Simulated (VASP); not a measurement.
# HfZrSe3 (R-3m) in VASP: relaxation of cell and atoms with PBE

Aim: the relaxation of cell and atoms of HfZrSe3 with PBE.

Everything below comes from runs of VASP 6.6.1. Logs are shortened: lines on timing, memory, paths and dates and some standing lists are left out, and cuts for length are marked.

## 1. The cell of the first run

Symmetry: R-3m, No. 166, trigonal system. The conventional cell has a = 6.679 Å, b = 6.679 Å, c = 9.647 Å, α = 90.00°, β = 90.00°, γ = 120.00°. Zr (site symmetry -3m) has 12 Se at 3.34 to 3.75 Å and 6 Hf at 4.18 Å within 4.4 Å. Hf (site symmetry -3m) has 6 Se at 2.51 Å within 3.3 Å. Within 3.4 Å of Se (site symmetry 2/m) lie 2 Hf at 2.51 Å and 4 Se at 3.34 Å and 2 Zr at 3.34 Å.

The cell was generated, and may not be a known phase.

## 2. Relaxation of cell and atoms, PBE

File INCAR:

```
SYSTEM = HfZrSe3
PREC     = Accurate       ! precision mode
ENCUT    = 500            ! plane-wave cutoff, eV
EDIFF    = 1E-7           ! SCF threshold, eV
ISMEAR   = 0              ! smearing method
SIGMA    = 0.15           ! smearing width, eV
LREAL    = .False.        ! projectors in reciprocal space
LASPH    = .True.         ! aspherical terms in the spheres
NELM     = 120            ! most SCF steps
ALGO     = Normal         ! electronic algorithm
ISIF     = 3              ! what is computed and relaxed
LWAVE    = .False.        ! write WAVECAR
LCHARG   = .False.        ! write CHGCAR
GGA      = PE             ! functional
IBRION   = 2              ! ionic algorithm
NSW      = 36             ! ionic steps
EDIFFG   = -0.08          ! ionic threshold
GGA_COMPAT= .False.      
NELMIN   = 4
```

File KPOINTS:

```
Automatic mesh
0
Gamma
  3 3 3
  0 0 0
```

File POSCAR:

```
HfZrSe3
1.0
    3.3393497400      1.9279744700      3.2155004000
   -3.3393497400      1.9279744700      3.2155004000
    0.0000000000     -3.8559489400      3.2155004000
Zr Hf Se
1 1 3
Direct
    0.0000000000      0.0000000000      0.0000000000
    0.5000000000      0.5000000000      0.5000000000
    0.5000000000      0.5000000000      0.0000000000
    0.0000000000      0.5000000000      0.5000000000
    0.5000000000      0.0000000000      0.5000000000
```

Potentials or basis: VASP PAW PBE potentials, release 64 (Zr_sv, Hf_pv, Se).

Started as:

```bash
$ cat potpaw_PBE.64/Zr_sv/POTCAR potpaw_PBE.64/Hf_pv/POTCAR potpaw_PBE.64/Se/POTCAR > POTCAR
$ mpirun -np 1 vasp_std > vasp.out
```

OUTCAR:

```text
SYSTEM = HfZrSe3
   PREC = Accurate
   ENCUT = 500
   EDIFF = 1E-7
   ISMEAR = 0
   LREAL = .False.
   LASPH = .True.
   NELM = 120
   ISIF = 3
   GGA = PE
   IBRION = 2
   NSW = 36
   EDIFFG = -0.08
   NELMIN = 4

 ion  position               nearest neighbor table
   1  0.000  0.000  0.000-   4 3.34   5 3.34   4 3.34   5 3.34   3 3.34   3 3.34
   2  0.500  0.500  0.500-   3 2.51   3 2.51   5 2.51   4 2.51   5 2.51   4 2.51
   3  0.500  0.500  0.000-   2 2.51   2 2.51   1 3.34   1 3.34
   4  0.000  0.500  0.500-   2 2.51   2 2.51   1 3.34   1 3.34
   5  0.500  0.000  0.500-   2 2.51   2 2.51   1 3.34   1 3.34

  LATTYP: Found a trigonal (rhomboedric) cell.
 ALAT       =     5.0207355104
 COS(alpha) =     0.1152529540

  Lattice vectors:

 A1 = (   3.3393497400,   1.9279744700,   3.2155004000)
 A2 = (  -3.3393497400,   1.9279744700,   3.2155004000)
 A3 = (   0.0000000000,  -3.8559489400,   3.2155004000)

Analysis of symmetry for initial positions (statically):
=====================================================================
 Subroutine PRICEL returns:
 Original cell was already a primitive cell.

 Routine SETGRP: Setting up the symmetry group for a
 trigonal (rhombohedral) supercell.

 Subroutine GETGRP returns: Found 12 space group operations
 (whereof 12 operations were pure point group operations)
 out of a pool of 12 trial point group operations.

The static configuration has the point symmetry D_3d.

Analysis of symmetry for dynamics (positions and initial velocities):
=====================================================================
 Subroutine PRICEL returns:
 Original cell was already a primitive cell.

 Routine SETGRP: Setting up the symmetry group for a
 trigonal (rhombohedral) supercell.

 Subroutine GETGRP returns: Found 12 space group operations
 (whereof 12 operations were pure point group operations)
 out of a pool of 12 trial point group operations.

The dynamic configuration has the point symmetry D_3d.

 Subroutine INISYM returns: Found 12 space group operations
 (whereof 12 operations are pure point group operations),
 and found     1 'primitive' translations

----------------------------------------------------------------------------------------

                                     Primitive cell

  volume of cell :     124.2118

  direct lattice vectors                    reciprocal lattice vectors
     3.339349740  1.927974470  3.215500400     0.149729749  0.086446511  0.103664529
    -3.339349740  1.927974470  3.215500400    -0.149729749  0.086446511  0.103664529
     0.000000000 -3.855948940  3.215500400     0.000000000 -0.172893022  0.103664529

  length of vectors
     5.020735510  5.020735510  5.020735509     0.201589513  0.201589513  0.201589513

  position of ions in fractional coordinates (direct lattice)
     0.000000000  0.000000000  0.000000000
     0.500000000  0.500000000  0.500000000
     0.500000000  0.500000000  0.000000000
     1.000000000  0.500000000  0.500000000
     0.500000000  1.000000000  0.500000000

  ion indices of the primitive-cell ions
   primitive index   ion index
                 1           1
                 2           2
                 3           3
                 4           4
                 5           5

----------------------------------------------------------------------------------------

 KPOINTS: Automatic mesh

Automatic generation of k-mesh.
 Grid dimensions read from file:
 generate k-points for:    3    3    3

 Generating k-lattice:

  Cartesian coordinates                     Fractional coordinates (reciprocal lattice)
     0.049909916  0.028815504  0.034554843     0.333333333  0.000000000  0.000000000
    -0.049909916  0.028815504  0.034554843     0.000000000  0.333333333  0.000000000
     0.000000000 -0.057631007  0.034554843     0.000000000  0.000000000  0.333333333

  Length of vectors
     0.067196504  0.067196504  0.067196504

  Shift w.r.t. Gamma in fractional coordinates (k-lattice)
     0.000000000  0.000000000  0.000000000

 Subroutine IBZKPT returns following result:
 ===========================================

 Found      6 irreducible k-points:

 Following reciprocal coordinates:
            Coordinates               Weight
  0.000000  0.000000  0.000000      1.000000
  0.333333 -0.000000  0.000000      6.000000
  0.333333  0.333333  0.000000      6.000000
 -0.333333  0.333333  0.000000      6.000000
  0.333333  0.333333  0.333333      2.000000
 -0.333333  0.333333  0.333333      6.000000
   k-points           NKPTS =      6   k-points in BZ     NKDIM =      6   number of bands    NBANDS=     24
   number of dos      NEDOS =    301   number of ions     NIONS =      5
   total plane-waves  NPLWV =  64000
   dimension x,y,z NGX =    40 NGY =   40 NGZ =   40
   dimension x,y,z NGXF=    80 NGYF=   80 NGZF=   80
   ions per type =               1   1   3
   NGX,Y,Z   is equivalent  to a cutoff of  13.24, 13.24, 13.24 a.u.
   NGXF,Y,Z  is equivalent  to a cutoff of  26.49, 26.49, 26.49 a.u.
 SYSTEM =  HfZrSe3
   PREC   = accura    normal or accurate (medium, high low for compatibility)
   ISTART =      0    job   : 0-new  1-cont  2-samecut
   ICHARG =      2    charge: 1-file 2-atom 10-const
   ISPIN  =      1    spin polarized calculation?
   LNONCOLLINEAR =      F non collinear calculations
   LSORBIT =      F    spin-orbit coupling
   LASPH  =      T    aspherical Exc in radial PAW
   ENCUT  =  500.0 eV  36.75 Ry    6.06 a.u.   9.15  9.15  9.15*2*pi/ulx,y,z
   NELM   =    120;   NELMIN=  4; NELMDL= -5     # of ELM steps
   EDIFF  = 0.1E-06   stopping-criterion for ELM
   LREAL  =      F    real-space projection
   EDIFFG = -.8E-01   stopping-criterion for IOM
   NSW    =     36    number of steps for IOM
   IBRION =      2    ionic relax: 0-MD 1-quasi-New 2-CG
   NFREE  =      1    steps in history (QN), initial steepest desc. (CG)
   ISIF   =      3    stress and relaxation
   ISYM   =      2    0-nonsym 1-usesym 2-fastsym
   POTIM  = 0.5000    time-step for ionic-motion
   TEBEG  =    0.0;   TEEND  =   0.0 temperature during run
   PSTRESS=    0.0 pullay stress
   NELECT =      40.0000    total number of electrons
   NUPDOWN=      -1.0000    fix difference up-down
   EMIN   =  10.00;   EMAX   =-10.00  energy-range for DOS
   EFERMI =   0.00;   METHOD = LEGACY
   ISMEAR =     0;   SIGMA  =   0.15  broadening in eV -4-tet -1-fermi 0-gaus
   EFERMI_NEDOS =   21; number of points for ismear=-14 and -15
   IALGO  =     38    algorithm
   IMIX   =      4    mixing-type and parameters
     AMIX     =   0.40;   BMIX     =  1.00
     AMIX_MAG =   1.60;   BMIX_MAG =  1.00
  volume/ion in A,a.u.               =      24.84       167.64
  Fermi-wavevector in a.u.,A,eV,Ry     =   1.122123  2.120505 17.131915  1.259160
  Thomas-Fermi vector in A             =   2.258781
   LORBIT       =      0    0 simple, 1 ext, 2 COOP (PROOUT), +10 PAW based schemes
   GGA     = PE    functional components
   LHFCALC =     F    Hartree Fock is set to
   AEXX    =    0.0000 exact exchange contribution
   IVDW    =     0    specifies the selected vdW correction
   LEPSILON=     F    determine dielectric tensor
   LRPA    =     F    only Hartree local field effects (RPA)
 conjugate gradient relaxation of ions
 non-spin polarized calculation
 Gauss-broadening in eV      SIGMA  =   0.15
  energy-cutoff  :      500.00
  volume of cell :      124.21
 maximum number of plane-waves:      3172
 NGX is ok and might be reduce to    40

--------------------------------------- Ionic step        1  -------------------------------------------

 number of electron      39.9999997 magnetization

 Free energy of the ion-electron system (eV)
  ---------------------------------------------------
  ext. energy  EPLUGINS =         0.00000000
  ---------------------------------------------------
  free energy    TOTEN  =       -30.26270986 eV

  energy without entropy =      -30.16464518  energy(sigma->0) =      -30.21367752

 E-fermi :   5.3845     XC(G=0):  -9.8648

 val. band max:        5.3664067026   @ k =   0.3333   0.3333   0.0000
 cond. band min:       5.4332185415   @ k =   0.3333  -0.0000   0.0000
 fundamental gap:      0.0668118390
 Fermi energy:         5.3844989799

 k-point     1 :       0.0000    0.0000    0.0000
  band No.  band energies     occupation
      1     -45.5553      2.00000
      2     -26.1798      2.00000
      3     -26.1798      2.00000
      4     -26.1613      2.00000
      5     -23.5424      2.00000
      6     -23.4709      2.00000
[... 16 lines left out ...]
     23       5.0298      1.99918
     24       5.0298      1.99918

 k-point     2 :       0.3333   -0.0000    0.0000
  band No.  band energies     occupation
      1     -45.5553      2.00000
      2     -26.1842      2.00000
      3     -26.1793      2.00000
      4     -26.1632      2.00000
      5     -23.5431      2.00000
      6     -23.4724      2.00000
[... 419 lines left out ...]
 POSITION                                       TOTAL-FORCE (eV/Angst)
 -----------------------------------------------------------------------------------
     -0.00000      4.11140      5.99386        -0.000000      0.000000     -0.000000
     -0.00000      0.00000      4.49539         0.000000      0.000000     -0.000000
     -0.00000      2.05570      2.99693         0.000000     -0.000000      0.000000
      1.78029      1.02785      5.99386         0.000000     -0.000000      0.000000
     -1.78029      1.02785      5.99386        -0.000000     -0.000000     -0.000000
 -----------------------------------------------------------------------------------
    total drift:                                0.000000      0.000000     -0.000000

  FREE ENERGIE OF THE ION-ELECTRON SYSTEM (eV)
  ---------------------------------------------------
  free  energy   TOTEN  =       -30.4218551799 eV

  energy  without entropy=      -30.3186712445  energy(sigma->0) =      -30.37026321

--------------------------------------- Ionic step        9  -------------------------------------------

 number of electron      39.9999997 magnetization

 Free energy of the ion-electron system (eV)
  ---------------------------------------------------
  ext. energy  EPLUGINS =         0.00000000
  ---------------------------------------------------
  free energy    TOTEN  =       -30.42473611 eV

  energy without entropy =      -30.32218877  energy(sigma->0) =      -30.37346244

 E-fermi :   4.9335     XC(G=0):  -9.6514

 val. band max:        4.9313270427   @ k =   0.3333  -0.0000   0.0000
 cond. band min:       4.9377895929   @ k =   0.3333   0.3333   0.3333
 fundamental gap:      0.0064625502
 Fermi energy:         4.9334672891

 k-point     1 :       0.0000    0.0000    0.0000
  band No.  band energies     occupation
      1     -46.0592      2.00000
      2     -26.7440      2.00000
      3     -26.7440      2.00000
      4     -26.7421      2.00000
      5     -24.0083      2.00000
      6     -23.9893      2.00000
[... 16 lines left out ...]
     23       4.4910      1.99997
     24       4.4910      1.99997

 k-point     2 :       0.3333   -0.0000    0.0000
  band No.  band energies     occupation
      1     -46.0592      2.00000
      2     -26.7491      2.00000
      3     -26.7436      2.00000
      4     -26.7423      2.00000
      5     -24.0089      2.00000
      6     -23.9905      2.00000
[... 137 lines left out ...]
 VOLUME and BASIS-vectors are now :
 -----------------------------------------------------------------------------
  energy-cutoff  :      500.00
  volume of cell :      130.47
      direct lattice vectors                 reciprocal lattice vectors
     3.561921562  2.056476371  2.968527425     0.140373669  0.081044776  0.112289120
    -3.561921562  2.056476371  2.968527425    -0.140373669  0.081044776  0.112289120
    -0.000000000 -4.112952742  2.968527425     0.000000000 -0.162089552  0.112289120

 POSITION                                       TOTAL-FORCE (eV/Angst)
 -----------------------------------------------------------------------------------
     -0.00000     -0.00000      0.00000         0.000000      0.000000     -0.000000
     -0.00000      0.00000      4.45279        -0.000000     -0.000000      0.000000
     -0.00000      2.05648      2.96853         0.000000      0.000000     -0.000000
     -1.78096     -1.02824      2.96853         0.000000      0.000000     -0.000000
      1.78096     -1.02824      2.96853         0.000000     -0.000000      0.000000
 -----------------------------------------------------------------------------------
    total drift:                               -0.000000      0.000000     -0.000000

  FREE ENERGIE OF THE ION-ELECTRON SYSTEM (eV)
  ---------------------------------------------------
  free  energy   TOTEN  =       -30.4247361052 eV

  energy  without entropy=      -30.3221887736  energy(sigma->0) =      -30.37346244

 reached required accuracy - stopping structural energy minimisation
```

Wall time 7.1 min (1 thread of Intel Xeon 8481C, shared host); peak memory 0.27 GiB.

What came out:

```yaml
Free_energy: -30.4247 eV
Relaxed_volume: 26.09 Å³/atom
Relaxed_cell: a = 5.072 Å, b = 5.072 Å, c = 5.072 Å, α = 89.21°, β = 89.21°, γ = 89.21°
Space_group_after_relaxing_to_0.1_Å: R-3m (No. 166)
Energy_gained_by_relaxing: 32.4 meV/atom
Ionic_steps: 9
Pressure_after_relaxing: 0.1 GPa
```

Stress tensor (GPa, compression positive):
```
 0.20  0.00  0.00
 0.00  0.20  0.00
 0.00  0.00 -0.02
```

The path:
| step | energy change (eV) | largest force (eV/Å) | pressure (GPa) | volume (Å³) |
| --- | --- | --- | --- | --- |
| 1 | 0.0000 | 0.0000 | 3.86 | 124.21 |
| 2 | -0.0341 | 0.0000 | -2.62 | 135.28 |
| 3 | -0.0727 | 0.0000 | -0.15 | 130.43 |
| 4 | -0.0946 | 0.0000 | -0.40 | 131.02 |
| 5 | -0.1330 | 0.0000 | -1.06 | 132.54 |
| 6 | -0.1328 | 0.0000 | -2.19 | 134.86 |
| 7 | -0.1427 | 0.0000 | -1.54 | 133.57 |
| 8 | -0.1591 | 0.0000 | -0.51 | 131.62 |
| 9 | -0.1620 | 0.0000 | 0.13 | 130.47 |

Final structure:
```
Zr Hf Se
1.0
     3.56192    2.05648    2.96853
    -3.56192    2.05648    2.96853
     0.00000   -4.11295    2.96853
Zr Hf Se
1 1 3
Direct
  0.00000 0.00000 0.00000
  0.50000 0.50000 0.50000
  0.50000 0.50000 0.00000
  0.00000 0.50000 0.50000
  0.50000 0.00000 0.50000
```

Caveat: the k points lie up to 0.41 Å⁻¹ apart in the final cell; the highest band isn't always empty, so the run may have too few bands; spin-orbit coupling is left out, which moves the levels of the heavy elements.

A second look at the settings:

There is a warning in the output of the VASP run above:

```
Your highest band is occupied at some k-points! Unless you are
performing a calculation for an insulator or semiconductor, without
unoccupied bands, you have included TOO FEW BANDS!! Please increase
the parameter NBANDS in file INCAR to ensure that the highest band
is unoccupied at all k-points. It is always recommended to include
a few unoccupied bands to accelerate the convergence of
molecular-dynamics runs (even for insulators or semiconductors),
since the presence of unoccupied bands improves wavefunction
prediction and helps to suppress 'band-crossings'.
```

With 24 bands the highest one wasn't always empty. A run without an empty band can't tell whether further states should be occupied, and if they should, its results are off.

The run was repeated with this line in the INCAR, and nothing else changed:

```
NBANDS = 34
```

The warning no longer appears.

|  | first run | second run |
| --- | --- | --- |
| energy per atom, σ → 0 (eV) | -6.0747 | -6.0807 |
| relaxed length of the first cell vector (Å) | 5.072 | 5.068 |

With the change the energy per atom falls by 0.0060 eV. As far as this setting goes, the second run's values are the better ones. The other settings and the input cell are as before, and weren't tested.

Both runs used VASP 6.6.1, the later one in a build with local bug fixes that don't change this comparison. The second took 164 s on one core of an Intel Xeon Platinum 8259CL, on a shared host.
